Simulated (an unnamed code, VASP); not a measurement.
# IrW (Ir-W-W-Ir stack, (111) layers) in two plane-wave programs

Aim: how closely do two programs agree when they are given the same cell, functional and k mesh? The cell is taken from a series of runs on this material, whose earlier steps may have relaxed, scaled, displaced or heated it; both programs get it as it stands.

Program: the unnamed code. Level of theory: plane waves, with VASP 6.6.1 beside it; LDA. Results are calculated unless marked as measured.

## Step 1: The starting structure

The cell holds 4 atoms: 2 Ir and 2 W. Cell: a = 2.717 Å, b = 2.717 Å, c = 37.592 Å, α = 90.0°, β = 90.0°, γ = 120.0°. It derives from IrW. Vacuum lies along c.

Coordinates:

```xyz
4
Lattice="2.7170 0.0000 0.0000 -1.3585 2.3530 0.0000 0.0000 0.0000 37.5918" Properties=species:S:1:pos:R:3
Ir    0.0000    0.0000    5.6027
Ir    0.0000    0.0000   12.2932
W     0.0000    1.5686    7.6961
W     1.3585    0.7843   10.1998
```

## Step 2: VASP: zone-centre phonons, LDA

Second derivatives magnify differences that forces hide, and they need a tight electronic threshold.

Lines of VASP's logs that name or quote its potential files are left out.

INCAR reads:

```
SYSTEM = IrW
PREC = Accurate
ENCUT = 600
EDIFF = 1E-08
NELM = 120
ISMEAR = 1
SIGMA = 0.2
LREAL = .FALSE.
ALGO = Normal
GGA = CA
NBANDS = 21
LASPH = .TRUE.
LORBIT = 11
LWAVE = .FALSE.
LCHARG = .FALSE.
ISIF = 2
LDIPOL = .TRUE.
IDIPOL = 3
DIPOL = 0.5 0.5 0.238
LVHAR = .TRUE.
IBRION = 8
GGA_COMPAT = .FALSE.
NELMDL = -8
KPAR = 2
```

POSCAR reads:

```
IrW
1.0
    2.7169576908      0.0000000000      0.0000000000
   -1.3584788454      2.3529543812      0.0000000000
    0.0000000000      0.0000000000     37.5918017562
Ir W
2 2
Direct
    0.0000000000      0.0000000000      0.1490415193
    0.0000000000      0.0000000000      0.3270170670
    0.3333333333      0.6666666667      0.2047287271
    0.6666666667      0.3333333333      0.2713298592
```

KPOINTS reads:

```
Automatic mesh
0
Gamma
6 6 1
0 0 0
```

PAW data sets: Ir and W (LDA family, release 64).

Command:

```sh
mpirun -np 2 vasp_std
```

Numbers of over 12 decimals in the logs are rounded to 6 here.

Output:

```text
[banner, memory and clock lines left out]
running    2 mpi-ranks, on    1 nodes
 distrk:  each k-point on    1 cores,    2 groups
 distr:  one band on    1 cores,    1 groups

 POSCAR found type information on POSCAR IrW
 POSCAR found :  2 types and       4 ions
 LDA part: xc-table for (Slater(with rela. corr.)+CA(PZ))
 , standard interpolation
 POSCAR, INCAR and KPOINTS ok, starting setup
 FFT: planning ... GRIDC
 FFT: planning ... GRID_SOFT
 FFT: planning ... GRID
 WAVECAR not read
 entering main loop
       N       E                     dE             d eps       ncg     rms          rms(c)
DAV:   1     0.261317335800E+03    0.26132E+03   -0.11593E+04   302   0.124E+03
DAV:   2    -0.250685135293E+02   -0.28639E+03   -0.26974E+03   378   0.305E+02
DAV:   3    -0.496085593315E+02   -0.24540E+02   -0.22462E+02   364   0.888E+01
DAV:   4    -0.510180090462E+02   -0.14094E+01   -0.13486E+01   429   0.234E+01
DAV:   5    -0.510779548812E+02   -0.59946E-01   -0.56988E-01   429   0.371E+00
DAV:   6    -0.510807220448E+02   -0.27672E-02   -0.27192E-02   461   0.665E-01
DAV:   7    -0.510808125023E+02   -0.90457E-04   -0.90306E-04   437   0.874E-02
DAV:   8    -0.510808210558E+02   -0.85536E-05   -0.85517E-05   485   0.178E-02    0.369E+01
DAV:   9    -0.533220172096E+02   -0.22412E+01   -0.40019E+01   471   0.615E+01    0.243E+01
DAV:  10    -0.716665225442E+02   -0.18345E+02   -0.17022E+02   528   0.912E+01    0.278E+01
DAV:  11    -0.480694820043E+02    0.23597E+02   -0.17040E+02   530   0.788E+01    0.650E+00
DAV:  12    -0.479244326733E+02    0.14505E+00   -0.11413E+01   407   0.222E+01    0.473E+00
DAV:  13    -0.478447373464E+02    0.79695E-01   -0.58137E-01   367   0.482E+00    0.393E+00
DAV:  14    -0.477925657080E+02    0.52172E-01   -0.31257E-02   445   0.130E+00    0.332E+00
[...]
DAV:  31    -0.476451260726E+02   -0.84862E-06   -0.14401E-08   226   0.817E-04    0.299E-04
DAV:  32    -0.476451262801E+02   -0.20742E-06   -0.48666E-09   215   0.416E-04    0.161E-04
DAV:  33    -0.476451263738E+02   -0.93707E-07   -0.70946E-10   195   0.298E-04    0.110E-04
DAV:  34    -0.476451264561E+02   -0.82303E-07   -0.77287E-10   190   0.160E-04    0.692E-05
DAV:  35    -0.476451264784E+02   -0.22332E-07    0.21363E-10   152   0.121E-04    0.240E-05
DAV:  36    -0.476451265068E+02   -0.28395E-07    0.24369E-10   162   0.871E-05    0.201E-05
DAV:  37    -0.476451265231E+02   -0.16312E-07    0.36944E-10   147   0.889E-05    0.728E-06
DAV:  38    -0.476451265306E+02   -0.74469E-08    0.44495E-10   147   0.407E-05
   1 F= -.47645127E+02 E0= -.47643183E+02  d E =-.583103E-02
 Linear response reoptimize wavefunctions to high precision
DAV:   1    -0.476451265354E+02   -0.48312E-08    0.46557E-10   162   0.292E-05
DAV:   2    -0.476451265353E+02    0.11642E-09    0.47704E-10   157   0.166E-05
DAV:   3    -0.476451265353E+02    0.25466E-10    0.46859E-10   147   0.134E-05
 Linear response DOF=           4
 Linear response progress:
  Degree of freedom:   1/  4
       N       E                     dE             d eps       ncg     rms          rms(c)
RMM:   1    -0.174165371287E+00   -0.17417E+00   -0.14600E-01  1452   0.253E+00
RMM:   2    -0.172975319553E+00    0.11901E-02   -0.58115E-03  1228   0.579E-01    0.122E-01
RMM:   3    -0.172288528894E+00    0.68679E-03   -0.56186E-04  1322   0.147E-01    0.705E-02
[... 9 lines left out ...]
RMM:  13    -0.171786661533E+00    0.46826E-07    0.17721E-08  1525   0.565E-05    0.179E-05
RMM:  14    -0.171786612453E+00    0.49081E-07    0.20834E-08  1563   0.225E-05    0.422E-06
RMM:  15    -0.171786604332E+00    0.81210E-08   -0.96062E-09  1546   0.875E-06    0.326E-06
 first order change of Fermi-energy   0.21947E-03
 force on displaced ion       1 direction 1 :  -5.064  -0.001   0.001
 Linear response progress:
  Degree of freedom:   2/  4
       N       E                     dE             d eps       ncg     rms          rms(c)
RMM:   1    -0.155480510291E+01   -0.15548E+01   -0.70756E+00   866   0.936E+00
RMM:   2    -0.685177669727E+00    0.86963E+00   -0.12989E+00   370   0.641E+00    0.558E+00
RMM:   3    -0.667002123320E+02   -0.66015E+02   -0.15849E+01   706   0.192E+01    0.829E+01
[... 3 lines left out ...]
RMM:   7    -0.253873328812E+00   -0.10030E-02   -0.29320E-03   452   0.324E-01    0.254E-01
RMM:   8    -0.253929392911E+00   -0.56064E-04   -0.49440E-04   482   0.118E-01    0.176E-01
RMM:   9    -0.254159041170E+00   -0.22965E-03   -0.53233E-04   482   0.123E-01    0.121E-01
RMM:  10    -0.254015714781E+00    0.14333E-03   -0.90845E-05   452   0.570E-02    0.338E-02
RMM:  11    -0.254037067033E+00   -0.21352E-04   -0.13988E-05   475   0.212E-02    0.251E-02
RMM:  12    -0.254046214576E+00   -0.91475E-05   -0.36702E-06   475   0.910E-03    0.545E-03
RMM:  13    -0.254075804456E+00   -0.29590E-04   -0.75017E-07   505   0.372E-03    0.248E-03
RMM:  14    -0.254127131102E+00   -0.51327E-04    0.59250E-08   457   0.405E-03    0.144E-03
[...]
RMM:  21    -0.254180624520E+00    0.36840E-06    0.56742E-07   511   0.735E-05    0.142E-04
RMM:  22    -0.254180219804E+00    0.40472E-06    0.18398E-07   442   0.967E-05    0.339E-05
RMM:  23    -0.254179958547E+00    0.26126E-06   -0.79201E-08   505   0.513E-05    0.302E-05
RMM:  24    -0.254179679412E+00    0.27914E-06   -0.28141E-07   444   0.260E-05    0.155E-05
RMM:  25    -0.254179535347E+00    0.14406E-06   -0.80726E-08   510   0.124E-05    0.952E-06
RMM:  26    -0.254179464382E+00    0.70966E-07    0.78167E-09   500   0.632E-06    0.676E-06
RMM:  27    -0.254179442052E+00    0.22330E-07    0.53093E-09   419   0.232E-06    0.287E-06
RMM:  28    -0.254179432301E+00    0.97515E-08   -0.11670E-09   365   0.209E-06    0.553E-07
 first order change of Fermi-energy  -0.98995E+00
 force on displaced ion       1 direction 3 :  -0.000   0.000 -19.040
 Linear response progress:
  Degree of freedom:   3/  4
       N       E                     dE             d eps       ncg     rms          rms(c)
RMM:   1    -0.109215708648E+00   -0.10922E+00   -0.86327E-02  1416   0.169E+00
RMM:   2    -0.106633298833E+00    0.25824E-02   -0.17281E-03  1198   0.353E-01    0.136E-01
RMM:   3    -0.105799246352E+00    0.83405E-03   -0.49911E-04  1338   0.112E-01    0.788E-02
RMM:   4    -0.105317331883E+00    0.48191E-03   -0.56816E-04  1310   0.125E-01    0.156E-02
RMM:   5    -0.105345201821E+00   -0.27870E-04   -0.30315E-05  1517   0.225E-02    0.360E-02
RMM:   6    -0.105340793923E+00    0.44079E-05   -0.48688E-06  1320   0.123E-02    0.187E-02
RMM:   7    -0.105341823842E+00   -0.10299E-05   -0.98951E-07  1360   0.628E-03    0.187E-03
RMM:   8    -0.105341034728E+00    0.78911E-06   -0.35899E-07  1278   0.397E-03    0.109E-03
RMM:   9    -0.105340498264E+00    0.53646E-06   -0.73292E-08  1351   0.176E-03    0.374E-04
RMM:  10    -0.105340211649E+00    0.28661E-06   -0.30826E-08  1609   0.617E-04    0.233E-04
RMM:  11    -0.105339779272E+00    0.43238E-06    0.66345E-08  1453   0.250E-04    0.153E-04
RMM:  12    -0.105339699238E+00    0.80034E-07    0.37312E-08  1533   0.843E-05    0.226E-05
RMM:  13    -0.105339718246E+00   -0.19008E-07   -0.89373E-09  1538   0.307E-05    0.118E-05
RMM:  14    -0.105339724376E+00   -0.61297E-08   -0.25735E-09  1577   0.103E-05    0.265E-06
 first order change of Fermi-energy  -0.49609E-04
 force on displaced ion       3 direction 1 :  -5.131  -0.001   0.001
 Linear response progress:
  Degree of freedom:   4/  4
       N       E                     dE             d eps       ncg     rms          rms(c)
RMM:   1    -0.510709724323E+00   -0.51071E+00   -0.13940E+00   853   0.581E+00
RMM:   2    -0.315872371508E+00    0.19484E+00   -0.27684E-01   360   0.383E+00    0.342E+00
RMM:   3    -0.271613463038E+02   -0.26845E+02   -0.71676E+00   707   0.122E+01    0.525E+01
RMM:   4    -0.467710419602E+00    0.26694E+02   -0.77147E+00   609   0.109E+01    0.178E+00
RMM:   5    -0.168178833879E+00    0.29953E+00   -0.15974E-01   358   0.247E+00    0.599E-01
RMM:   6    -0.166087645837E+00    0.20912E-02   -0.45948E-02   501   0.644E-01    0.451E-01
RMM:   7    -0.165941832171E+00    0.14581E-03   -0.20294E-03   476   0.159E-01    0.459E-01
RMM:   8    -0.164581967897E+00    0.13599E-02   -0.63427E-04   476   0.128E-01    0.218E-01
RMM:   9    -0.164088803401E+00    0.49316E-03   -0.29784E-04   461   0.969E-02    0.444E-02
RMM:  10    -0.164165262774E+00   -0.76459E-04   -0.54872E-05   490   0.329E-02    0.253E-02
RMM:  11    -0.164190528454E+00   -0.25266E-04   -0.15604E-06   507   0.115E-02    0.149E-02
RMM:  12    -0.164200958959E+00   -0.10431E-04   -0.14047E-05   473   0.865E-03    0.386E-03
RMM:  13    -0.164209204870E+00   -0.82459E-05   -0.92792E-06   490   0.368E-03    0.464E-03
RMM:  14    -0.164236445975E+00   -0.27241E-04   -0.48477E-06   506   0.400E-03    0.245E-03
[...]
RMM:  22    -0.164264609309E+00    0.39369E-06    0.29757E-07   484   0.709E-05    0.105E-04
RMM:  23    -0.164264288657E+00    0.32065E-06    0.57393E-08   478   0.526E-05    0.255E-05
RMM:  24    -0.164264065488E+00    0.22317E-06   -0.62667E-09   510   0.224E-05    0.126E-05
RMM:  25    -0.164263941853E+00    0.12364E-06   -0.43481E-08   474   0.966E-06    0.132E-05
RMM:  26    -0.164263885491E+00    0.56362E-07   -0.45951E-08   515   0.507E-06    0.552E-06
RMM:  27    -0.164263861087E+00    0.24404E-07   -0.18925E-08   400   0.254E-06    0.275E-06
RMM:  28    -0.164263850286E+00    0.10801E-07   -0.33997E-09   297   0.149E-06    0.602E-07
RMM:  29    -0.164263847059E+00    0.32271E-08   -0.15375E-10   201   0.111E-06    0.417E-07
 first order change of Fermi-energy   0.10515E+01
 force on displaced ion       3 direction 3 :  -0.000  -0.000 -20.609
 Linear response finished
```

Parts of OUTCAR (step 2):

```text
ion  position               nearest neighbor table
   1  0.000  0.000  0.149-   3 2.62   3 2.62   3 2.62
   2  0.000  0.000  0.327-   4 2.62   4 2.62   4 2.62
   3  0.333  0.667  0.205-   1 2.62   1 2.62   1 2.62   4 2.95   4 2.95   4 2.95
   4  0.667  0.333  0.271-   2 2.62   2 2.62   2 2.62   3 2.95   3 2.95   3 2.95

  LATTYP: Found a hexagonal cell.
 ALAT       =     2.7169576908
 C/A-ratio  =    13.8359908524

 Subroutine GETGRP returns: Found 12 space group operations
 (whereof  6 operations were pure point group operations)

The static configuration has the point symmetry C_3v.
 The point group associated with its full space group is D_3d.

 Found      7 irreducible k-points:

   k-points           NKPTS =      7   k-points in BZ     NKDIM =      7   number of bands    NBANDS=     21

   dimension x,y,z NGX =    24 NGY =   24 NGZ =  300
   dimension x,y,z NGXF=    48 NGYF=   48 NGZF=  600

   ENCUT  =  600.0 eV  44.10 Ry    6.64 a.u.   5.43  5.43 75.08*2*pi/ulx,y,z

   NELECT =      30.0000    total number of electrons

 k-points in reciprocal lattice and weights: Automatic mesh
   0.00000000  0.00000000  0.00000000       0.028
   0.16666667  0.00000000  0.00000000       0.167
   0.33333333  0.00000000  0.00000000       0.167
   0.50000000  0.00000000  0.00000000       0.083
   0.16666667  0.16666667  0.00000000       0.167
   0.33333333  0.16666667  0.00000000       0.333
   0.33333333  0.33333333  0.00000000       0.056

 dipolmoment           0.000000      0.000000      0.000000 electrons x Angstroem

 average (electrostatic) potential at core
       1 -60.2181       2 -60.2181       3 -47.4353       4 -47.4353

  Total        0.3752913      0.3752913     -0.6523002      0.0000000      0.0000000      0.0000000
  in kB        2.5020131      2.5020131     -4.3487913      0.0000000      0.0000000      0.0000000
  external PRESSURE =       0.2184117 kB  Pullay stress =       0.0000000 kB

  energy-cutoff  :      600.00
  volume of cell :      240.32
      direct lattice vectors                 reciprocal lattice vectors
     2.716957691  0.000000000  0.000000000     0.368058731  0.212498807  0.000000000
    -1.358478845  2.352954381  0.000000000     0.000000000  0.424997615  0.000000000
     0.000000000  0.000000000 37.591801756     0.000000000  0.000000000  0.026601545

 POSITION                                       TOTAL-FORCE (eV/Angst)
 -----------------------------------------------------------------------------------
      0.00000      0.00000      5.60274         0.000000      0.000000      0.085121
      0.00000      0.00000     12.29316        -0.000000     -0.000000     -0.085121
     -0.00000      1.56864      7.69612         0.000000     -0.000000      0.030732
      1.35848      0.78432     10.19978         0.000000      0.000000     -0.030732
 -----------------------------------------------------------------------------------
    total drift:                               -0.000000      0.000000      0.000008

 Eigenvectors and eigenvalues of the dynamical matrix
 ----------------------------------------------------

   1 f  =    7.397205 THz    46.478012 2PiTHz  246.744211 cm-1    30.592369 meV
             X         Y         Z           dx          dy          dz
      0.000000  0.000000  5.602739     0.000000   -0.000000    0.381702
      0.000000  0.000000 12.293161     0.000000   -0.000000   -0.381702
     -0.000000  1.568636  7.696122    -0.000000    0.000000   -0.595234
      1.358479  0.784318 10.199778    -0.000000    0.000000    0.595234

   2 f  =    6.328984 THz    39.766179 2PiTHz  211.112178 cm-1    26.174562 meV
             X         Y         Z           dx          dy          dz
      0.000000  0.000000  5.602739     0.000000    0.000000    0.570726
      0.000000  0.000000 12.293161     0.000000    0.000000    0.570726
     -0.000000  1.568636  7.696122    -0.000000   -0.000000   -0.417459
      1.358479  0.784318 10.199778    -0.000000   -0.000000   -0.417459

   3 f  =    3.640061 THz    22.871180 2PiTHz  121.419379 cm-1    15.054078 meV
             X         Y         Z           dx          dy          dz
      0.000000  0.000000  5.602739     0.494473   -0.000002    0.000000
      0.000000  0.000000 12.293161     0.494473   -0.000002   -0.000000
     -0.000000  1.568636  7.696122    -0.505467    0.000002    0.000000
      1.358479  0.784318 10.199778    -0.505467    0.000002   -0.000000

   4 f  =    3.640061 THz    22.871180 2PiTHz  121.419379 cm-1    15.054078 meV
             X         Y         Z           dx          dy          dz
      0.000000  0.000000  5.602739     0.000002    0.494473   -0.000000
      0.000000  0.000000 12.293161     0.000002    0.494473    0.000000
     -0.000000  1.568636  7.696122    -0.000002   -0.505467   -0.000000
      1.358479  0.784318 10.199778    -0.000002   -0.505467    0.000000

   5 f  =    3.511895 THz    22.065889 2PiTHz  117.144221 cm-1    14.524026 meV
             X         Y         Z           dx          dy          dz
      0.000000  0.000000  5.602739     0.489496    0.000000   -0.000000
      0.000000  0.000000 12.293161    -0.489496   -0.000000    0.000000
     -0.000000  1.568636  7.696122    -0.510288   -0.000000   -0.000000
      1.358479  0.784318 10.199778     0.510288    0.000000    0.000000

   6 f  =    3.511895 THz    22.065889 2PiTHz  117.144221 cm-1    14.524026 meV
             X         Y         Z           dx          dy          dz
      0.000000  0.000000  5.602739    -0.000000    0.489496    0.000000
      0.000000  0.000000 12.293161     0.000000   -0.489496   -0.000000
     -0.000000  1.568636  7.696122     0.000000   -0.510288    0.000000
      1.358479  0.784318 10.199778    -0.000000    0.510288   -0.000000

   7 f  =    3.089988 THz    19.414967 2PiTHz  103.070906 cm-1    12.779158 meV
             X         Y         Z           dx          dy          dz
      0.000000  0.000000  5.602739    -0.000000    0.000000   -0.595234
      0.000000  0.000000 12.293161     0.000000   -0.000000    0.595234
     -0.000000  1.568636  7.696122     0.000000   -0.000000   -0.381702
      1.358479  0.784318 10.199778    -0.000000    0.000000    0.381702

   8 f  =    0.967181 THz     6.076979 2PiTHz   32.261696 cm-1     3.999939 meV
             X         Y         Z           dx          dy          dz
      0.000000  0.000000  5.602739     0.510288    0.000011    0.000000
      0.000000  0.000000 12.293161    -0.510288   -0.000011    0.000000
     -0.000000  1.568636  7.696122     0.489496    0.000011    0.000000
      1.358479  0.784318 10.199778    -0.489496   -0.000011    0.000000

   9 f  =    0.967181 THz     6.076979 2PiTHz   32.261696 cm-1     3.999939 meV
             X         Y         Z           dx          dy          dz
      0.000000  0.000000  5.602739     0.000011   -0.510288   -0.000000
      0.000000  0.000000 12.293161    -0.000011    0.510288   -0.000000
     -0.000000  1.568636  7.696122     0.000011   -0.489496   -0.000000
      1.358479  0.784318 10.199778    -0.000011    0.489496   -0.000000

  10 f/i=    0.000491 THz     0.003088 2PiTHz    0.016393 cm-1     0.002032 meV
             X         Y         Z           dx          dy          dz
      0.000000  0.000000  5.602739    -0.450849    0.228544   -0.000000
      0.000000  0.000000 12.293161    -0.450849    0.228544    0.000000
     -0.000000  1.568636  7.696122    -0.441043    0.223573   -0.000000
      1.358479  0.784318 10.199778    -0.441043    0.223573   -0.000000

  11 f/i=    0.000491 THz     0.003088 2PiTHz    0.016393 cm-1     0.002032 meV
             X         Y         Z           dx          dy          dz
      0.000000  0.000000  5.602739    -0.228544   -0.450849    0.000000
      0.000000  0.000000 12.293161    -0.228544   -0.450849    0.000000
     -0.000000  1.568636  7.696122    -0.223573   -0.441043    0.000000
      1.358479  0.784318 10.199778    -0.223573   -0.441043    0.000000

  12 f/i=    1.053875 THz     6.621693 2PiTHz   35.153494 cm-1     4.358476 meV
             X         Y         Z           dx          dy          dz
      0.000000  0.000000  5.602739     0.000000    0.000000    0.417459
      0.000000  0.000000 12.293161     0.000000    0.000000    0.417459
     -0.000000  1.568636  7.696122     0.000000    0.000000    0.570726
      1.358479  0.784318 10.199778     0.000000    0.000000    0.570726

 ELASTIC MODULI CONTR FROM IONIC RELAXATION (kBar)
 Direction    XX          YY          ZZ          XY          YZ          ZX
 --------------------------------------------------------------------------------
 XX         -58.4609      2.4731    -61.3585      0.0000     98.0996     -0.0000
 YY           2.4731    -58.4609    -61.3585      0.0000    -98.0996      0.0000
 ZZ         -61.3585    -61.3585  -1126.7202      0.0000     -0.0000     -0.0000
 XY           0.0000      0.0000      0.0000    -30.4670     -0.0000     91.3580
 YZ          98.0996    -98.0996     -0.0000     -0.0000   -322.1526      0.0000
 ZX          -0.0000      0.0000     -0.0000     91.3580      0.0000   -317.5133
 --------------------------------------------------------------------------------

 vacuum level on the upper side and lower side of the slab         3.477         3.477
```

Energies printed during the response cycles are not total energies of the cell. The data set W keeps the semicore shell frozen, which is cheaper and a little less accurate.

## Going back: the dipole correction in a response run

The input of VASP's phonon run in step 2 combines linear response (IBRION = 8) with the dipole correction (LDIPOL). VASP doesn't warn of that, but in this version the combination can spoil the modes that move atoms along the normal. The modes show it: a free slab can be moved in any direction at no cost, so three of them must be zero, yet only two lie within 10 cm⁻¹ of zero.

The rerun leaves the dipole correction out. Changes to INCAR:

```diff
-LDIPOL = .TRUE.
-IDIPOL = 3
-DIPOL = 0.5 0.5 0.238
-LVHAR = .TRUE.
```

Before and after:

| run | LDIPOL |
| --- | --- |
| first run | on |
| rerun | off |
| finite displacements | on |

The modes in cm⁻¹, with imaginary ones negative and each column sorted, so that a row need not be the same vibration throughout:

| no. | first run | rerun | finite displacements |
| --- | --- | --- | --- |
| 1 | -35.2 | 0.0 | 0.0 |
| 2 | 0.0 | 0.0 | 0.0 |
| 3 | 0.0 | 0.0 | 0.0 |
| 4 | 32.3 | 32.3 | 32.4 |
| 5 | 32.3 | 32.3 | 32.4 |
| 6 | 103.1 | 102.9 | 102.9 |
| 7 | 117.1 | 117.1 | 117.2 |
| 8 | 117.1 | 117.1 | 117.2 |
| 9 | 121.4 | 121.4 | 121.4 |
| 10 | 121.4 | 121.4 | 121.4 |
| 11 | 211.1 | 201.7 | 200.6 |
| 12 | 246.7 | 246.7 | 246.8 |

Finite displacements (IBRION = 6) are an independent check, and do work with the dipole correction. Row by row, the rerun and that check differ by at most 1.1 cm⁻¹. The first run was on 2 MPI ranks of Intel Xeon Platinum 8559C (Emerald Rapids), shared host. The new runs used another build of VASP 6.6.1, on 2 MPI ranks of AMD EPYC (Zen 3) in a virtual machine, shared host.

Row by row, the first run and the rerun differ most at no. 1 (-35.2 against 0.0 cm⁻¹) and no. 11 (211.1 against 201.7 cm⁻¹). These values supersede the first ones. Other numbers and conclusions above still rest on the first settings, and may be off too.

(Part 1 of 2 ends here.)

[Lines on the potential files, build, host, timing and source positions are cut from VASP's logs without a mark.]

[Logs are printed without paths, hosts, clocks, repeated set-up lines and the standing remarks that a program may print on its own settings, such as how far it seeks lower states.]

[Hosts, paths, dates, database ids (printed as entryN), source tags and the programs' standing remarks are cut or masked in the printed files.]

[VASP runs that did not converge can be left out without a line of their own.]
